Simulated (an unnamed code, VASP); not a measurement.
**TiSeS in two plane-wave programs**

Wanted: the spread between two codes on one cell, functional and k mesh. The cell is taken from a series of runs on this material, whose earlier steps may have relaxed, scaled, displaced or heated it; both programs get it as it stands.

Method: plane waves, with VASP 6.6.1 beside it; LDA, in the unnamed code.

**1. Starting point**

The cell holds 3 atoms: 1 Ti, 1 S and 1 Se. Cell: a = 3.372 Å, b = 3.372 Å, c = 30.000 Å, α = 90.0°, β = 90.0°, γ = 120.0°. Vacuum lies along c.

**2. The unnamed code: zone-centre phonons, LDA**

The unnamed code runs on its default PAW (the set named soft_2) files.

Second derivatives magnify differences that forces hide, and they need a tight electronic threshold.

input.yaml reads:

```yaml
crystal:
  lattice:
    - [3.3719743376, 0.0, 0.0]
    - [-1.6859871688, 2.9202154373, 0.0]
    - [0.0, 0.0, 30.0]
  atoms:
    - { symbol: Ti, position: [0.0, 0.0, 0.3353054908] }
    - { symbol: S, position: [0.3333333333, 0.6666666667, 0.3799585079] }
    - { symbol: Se, position: [0.6666666667, 0.3333333333, 0.281402668] }
  periodic: [true, true, false]
kpoints:
  mp_grid: { grid: [18, 18, 1] }
hamiltonian:
  xc: lda
scf:
  occupations: { method: methfessel_paxton, width: 0.15 }
output:
  eigenvalues: true
phonons:
  method: dfpt
```

On the command line:

```
> dft run input.yaml --threads 8 --pin off --max-ram 14336MiB --backend cpu --events-out ev --progress --plain --runs-dir out
```

Numbers of over 12 decimals in the logs are rounded to 6 here.

The program printed:

```text
Engine: dft, aarch64-unknown-linux-gnu
Pseudopotentials: kind: paw
Pseudopotential: Ti, paw, valence charge 12, recommended cutoff 420 eV (normal), Ti.paw
Pseudopotential: S, paw, valence charge 6, recommended cutoff 420 eV (normal), S.paw
Pseudopotential: Se, paw, valence charge 16, recommended cutoff 420 eV (normal), Se.paw
Functional definition: SPW92
  exchange = slater_x
  correlation = pw_c
Crystal: 3 atoms, lattice volume = 295.407 Å³
Basis set: ecut = 420 eV, 5825 PW (Γ), exchange–correlation on 48×48×432 points (8 copies of the dense FFT grid, shifted against one another)
Bands: 21, of which v1, the nominal top of the filled ones, is band 17 counted from 1 (16 counted from 0)
Symmetry: 6 space group operations
k-points: 91 of 324 (irreducible under 2 space group operations, time reversal used)
Non-local potential: Ti, projectors of the file, l = 0: 3, l = 1: 2, l = 2: 3, l = 3: 1
Non-local potential: S, projectors of the file, l = 0: 2, l = 1: 2, l = 2: 2
Non-local potential: Se, projectors of the file, l = 0: 2, l = 1: 2, l = 2: 3, l = 3: 1
PAW form: soft (Blöchl's): semilocal exchange-correlation on the pseudo side does not see the compensation charge
PAW frozen core: Ti, regenerated for the run's functional, and the local potential with it (the file was generated under x = pbe(κ = 0.804, μ = 0.219515), c = pbe(β = 0.066725))
PAW frozen core: S, regenerated for the run's functional, and the local potential with it (the file was generated under x = pbe(κ = 0.804, μ = 0.219515), c = pbe(β = 0.066725))
PAW frozen core: Se, regenerated for the run's functional, and the local potential with it (the file was generated under x = pbe(κ = 0.804, μ = 0.219515), c = pbe(β = 0.066725))
PAW one-centre angular grid: Ti, 590 points (default); XC on 64 Gauss nodes
PAW one-centre angular grid: S, 110 points (default); XC on 64 Gauss nodes
PAW one-centre angular grid: Se, 590 points (default); XC on 64 Gauss nodes
Initial density: superposition of atomic densities (neutral atoms: chi_scale 0, normalization atom), corrected by the library's trained network
Initial wavefunctions: pseudopotential atomic-orbital guess
Functional: x = slater, c = lda
SCF iter   1: F=—  HF=-8706.755974 eV  |F-HF|=—  |Δ(HF+E_count)|=         —  Δρ=3.95e-3  dr2=3.03e-1  ethr=1.77e-3  ⟨swp⟩=10.4  Hψ=12662  notcnv=0
preconditioner: auto → LDOS  [metal: Δε(μ)=0.053 eV  Ē_g=7.064 eV  σ=0.150 eV  W_gap=0.29  n_scr=18 (ndim 8)  ℏωp=8.6 eV  f_vac=0.775  D(μ)=0.93/eV (n_scr^D=6)  β→1.0]
SCF iter   2: F=—  HF=-8706.755595 eV  |F-HF|=—  |Δ(HF+E_count)|=   3.80e-4  S|Δr|=    0.00e0  Δρ=3.16e-3  dr2=3.24e-1  ethr=8.92e-4  ⟨swp⟩=2.3  Hψ=3190  notcnv=0
SCF iter   3: F=—  HF=-8706.730886 eV  |F-HF|=—  |Δ(HF+E_count)|=   2.47e-2  S|Δr|=    0.00e0  Δρ=1.14e-3  dr2=1.46e-2  ethr=8.92e-4  ⟨swp⟩=2.3  Hψ=2623  notcnv=0
SCF iter   4: F=—  HF=-8706.729272 eV  |F-HF|=—  |Δ(HF+E_count)|=   1.61e-3  S|Δr|=    0.00e0  Δρ=2.28e-4  dr2=1.48e-4  ethr=4.30e-5  ⟨swp⟩=2.5  Hψ=3204  notcnv=0
SCF iter   5: F=—  HF=-8706.729339 eV  |F-HF|=—  |Δ(HF+E_count)|=   6.76e-5  S|Δr|=    0.00e0  Δρ=6.19e-5  dr2=2.42e-5  ethr=4.35e-7  ⟨swp⟩=3.4  Hψ=4126  notcnv=0
SCF iter   6: F=—  HF=-8706.729341 eV  |F-HF|=—  |Δ(HF+E_count)|=   1.87e-6  S|Δr|=    0.00e0  Δρ=1.86e-5  dr2=1.10e-6  ethr=7.12e-8  ⟨swp⟩=2.8  Hψ=3331  notcnv=0
SCF iter   7: F=—  HF=-8706.729340 eV  |F-HF|=—  |Δ(HF+E_count)|=   1.58e-6  S|Δr|=    0.00e0  Δρ=7.84e-6  dr2=2.52e-7  ethr=3.24e-9  ⟨swp⟩=3.6  Hψ=4167  notcnv=0
SCF iter   8: F=—  HF=-8706.729340 eV  |F-HF|=—  |Δ(HF+E_count)|=   1.10e-7  S|Δr|=    0.00e0  Δρ=2.37e-6  dr2=2.60e-8  ethr=7.40e-10  ⟨swp⟩=2.9  Hψ=3081  notcnv=0
SCF iter   9: F=—  HF=-8706.729340 eV  |F-HF|=—  |Δ(HF+E_count)|=   4.11e-8  S|Δr|=    0.00e0  Δρ=4.70e-7  dr2=1.02e-9  ethr=7.65e-11  ⟨swp⟩=2.6  Hψ=2957  notcnv=0
SCF iter  10: F=—  HF=-8706.729340 eV  |F-HF|=—  |Δ(HF+E_count)|=   3.66e-9  S|Δr|=    0.00e0  Δρ=1.32e-7  dr2=6.21e-11  ethr=2.99e-12  ⟨swp⟩=3.6  Hψ=4016  notcnv=0
SCF iter  11: F=-8706.729340 eV  HF=-8706.729340 eV  |F-HF|=5.89e-10  |Δ(HF+E_count)|=   1.08e-9  S|Δr|=    0.00e0  Δρ=2.96e-8  dr2=1.38e-12  ethr=1.00e-12  ⟨swp⟩=13.0  Hψ=13730  notcnv=0
SCF 1 converged in 11 iterations: F = -8706.729340 eV  dr2 = 1.38e-12
  greatest PAW one-centre occupation: 1.000 electrons in one spin orbital (limit 2), on the Se atom at site 2 (counted from 0), in its partial waves of l = 2
DFPT response loops at Γ: preconditioner auto → none (partly filled bands, converged f_vac=0.774); β = 0.50; Broyden in place of MSR1
SCF converged after 11 iterations
Stability not checked: this state was not tested for a lower state beside it, because cold or Methfessel-Paxton smearing, or corrected tetrahedra, fill the levels in a way that the test cannot read (fill_not_monotonic; see scf.lower_state_search)
Free energy (F): -8706.729340 eV
Harris-Foulkes:  -8706.729340 eV  (|F-HF|=5.89e-10)
Internal energy: -8706.729786 eV  (E = F + TS)
E sigma→0 (E₀):  -8706.729451 eV
Entropy (-TS):   0.000446 eV (0.149 meV/atom)
Fermi energy:    -5.592138 eV
--- Per-component energies (eV) ---
  E_band       = -1063.972778
  E_kinetic    = 500.872924
  E_local      = -68080.727748  (includes V_loc(G=0)·N_el)
  E_nonlocal   = -549.414261
  E_hartree    = 33668.589671
  E_xc         = -298.078159
  E_vxc        = -309.867850  (∫ρ·V_xc dr)
  E_paw        = -3393.784401  (= ΣΔE_a)
  E_vpaw       = 37.985251  (= ΣTr[D̂ρ^β])
  E_aug_tail   = -0.000475  (compensation charges beyond the density's cutoff)
  E_ewald      = 29443.116154
  E_core_change = 2.696510  (= ΣΔE_core)
  E_smearing   = 0.000446  (= −TS)
  E_closure    = -0.000000  (closes the sum)
  Σ components = -8706.729340   (vs F -8706.729340, Δ=0.00e0)
--- Band table (eV; the first three rows and the last of 91) ---
  k-point 0: bands = [... 13 lower, -8.2759, -7.3342, -5.1323, -5.1323, -5.0073, -5.0073, -4.6268, -1.7258]
  k-point 1: bands = [... 13 lower, -8.2651, -7.1979, -5.6075, -5.4578, -4.9201, -4.6939, -4.4517, -1.9274]
  k-point 2: bands = [... 13 lower, -8.2371, -6.9798, -6.3434, -5.8175, -4.9610, -4.3741, -4.2298, -2.3257]
  k-point 90: bands = [... 13 lower, -8.8755, -8.5435, -8.1699, -7.5362, -4.6460, -4.1373, -3.7816, -2.7493]
--- Phonons (Γ-DFPT): 6 representative perturbations + reference, on 91 of 324 k-points (Σ response iterations 36) ---
  k mesh reduced under 2 symmetry operations, with k and −k counted as one. Each operation leaves every solved perturbation unchanged. A smaller set is not used because it would not reduce the number of displacements times k-points to solve
  ASR residual: 2.307e-5 → 0.000e0 eV/Å²; symmetrization residual: 7.794e-6 eV/Å²
  ASR residual per site (eV/Å²): 2.31e-5 4.45e-6 1.83e-5
  Γ frequencies (cm⁻¹): 0.00 0.00 0.00 134.94 134.94 240.84 240.84 250.44 377.39
  non-analytic LO–TO correction: not included (Born effective charges unavailable; polar crystals: no LO–TO splitting at Γ)
```

The job ended after 75 s (8 threads of Arm Neoverse V2, shared host).

Reading the cycles: dr2 is the Hartree energy of the density residual (eV), the measure of convergence; HF is the Harris–Foulkes estimate of the energy, which meets the free energy F at convergence.

(Part 1 of 2 ends here.)

[Lines on the potential files, build, host, timing and source positions are cut from VASP's logs without a mark.]

[Logs are printed without paths, hosts, clocks, repeated set-up lines and the standing remarks that a program may print on its own settings, such as how far it seeks lower states.]

[Hosts, paths, dates, database ids (printed as entryN), source tags and the programs' standing remarks are cut or masked in the printed files.]

[VASP runs that did not converge can be left out without a line of their own.]
